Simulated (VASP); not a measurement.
Here is a VASP 6.6.1 calculation.

File INCAR:

```
SYSTEM = MgO
ALGO = Normal
EDIFF = 1E-6
ENCUT = 600
GGA = CA
GGA_COMPAT = .False.
ISIF = 2
ISMEAR = 0
ISYM = 0
LASPH = .True.
LCHARG = .True.
LELF = .True.
LREAL = .False.
LVHAR = .True.
LWAVE = .False.
NBANDS = 60
NELM = 120
PREC = Accurate
SIGMA = 0.05
```

Contents of KPOINTS:

```
k-points
0
Gamma
  9 9 2
  0 0 0
```

File POSCAR:

```
MgO
1.0
    2.0806186598     -2.0806186598      0.0000000000
    2.0806186598      0.0000000000     -2.0806186598
    9.3627839690      8.3224746391      7.2821653092
Mg O
6 6
Direct
    1.0000000000     -0.1875000000      0.3750000000
    0.3333333333      0.2291666667      0.2083333333
    0.6666666667      0.3958333333      0.5416666667
    1.0000000000      0.5625000000      0.8750000000
    0.3333333333     -0.0208333333      0.7083333333
    0.6666666667      0.6458333333      0.0416666667
    0.6666666667      0.5208333333      0.2916666667
    0.0000000000     -0.0625000000      0.1250000000
    0.3333333333      0.1041666667      0.4583333333
    0.6666666667      0.2708333333      0.7916666667
    1.0000000000      0.6875000000      0.6250000000
    0.3333333333     -0.1458333333      0.9583333333
```

Potentials or basis: VASP PAW LDA potentials, release 64 (Mg_sv, O).

Run with:

```sh
$ cat potpaw_LDA.64/Mg_sv/POTCAR potpaw_LDA.64/O/POTCAR > POTCAR
$ mpirun -np 1 vasp_std > vasp.out
```

(1) What does it give for the pressure?

(2) Estimate the largest force.

(3) What does it give for the band gap on the k mesh?

Answers

(1) 13.1 GPa.

(2) 17.142 eV/Å.

(3) 4.45 eV.

Caveat: the cutoff is under 1.25 times the usual one of these potentials, so pressure, stress and relaxed cells hold a basis-set (Pulay) error; the cell stands under pressure; an odd mesh through Γ misses points on the zone boundary, where band edges can lie; forces of over 1 eV/Å act on the atoms, so gaps and moduli don't describe the material at rest.

Checking the settings:

A setting needs another look in the VASP run above. ENCUT = 600 eV leaves little margin over the default cutoff (ENMAX) of the Mg_sv potential. An incomplete basis shows most in the stress, where it acts as a false pressure (Pulay stress), and so also in a relaxed cell. The usual choice for stresses is about 1.3 times the largest ENMAX.

So the calculation was run again with this line in the INCAR, all else as before:

```
ENCUT = 650
```

|  | first run | second run |
| --- | --- | --- |
| pressure (GPa) | 13.06 | 12.66 |
| gap on the k mesh (eV) | 4.45 | 4.45 |
| largest force on an atom (eV/Å) | 17.142 | 17.135 |

With the change the pressure falls by 0.40 GPa. As far as this setting goes, the second run's values are the better ones. The other settings and the input cell are as before, and weren't tested.

Both runs used VASP 6.6.1, the later one in a build with local bug fixes that don't change this comparison. The second took 8.6 min on one core of an Intel Xeon Platinum 8259CL, on a shared host.
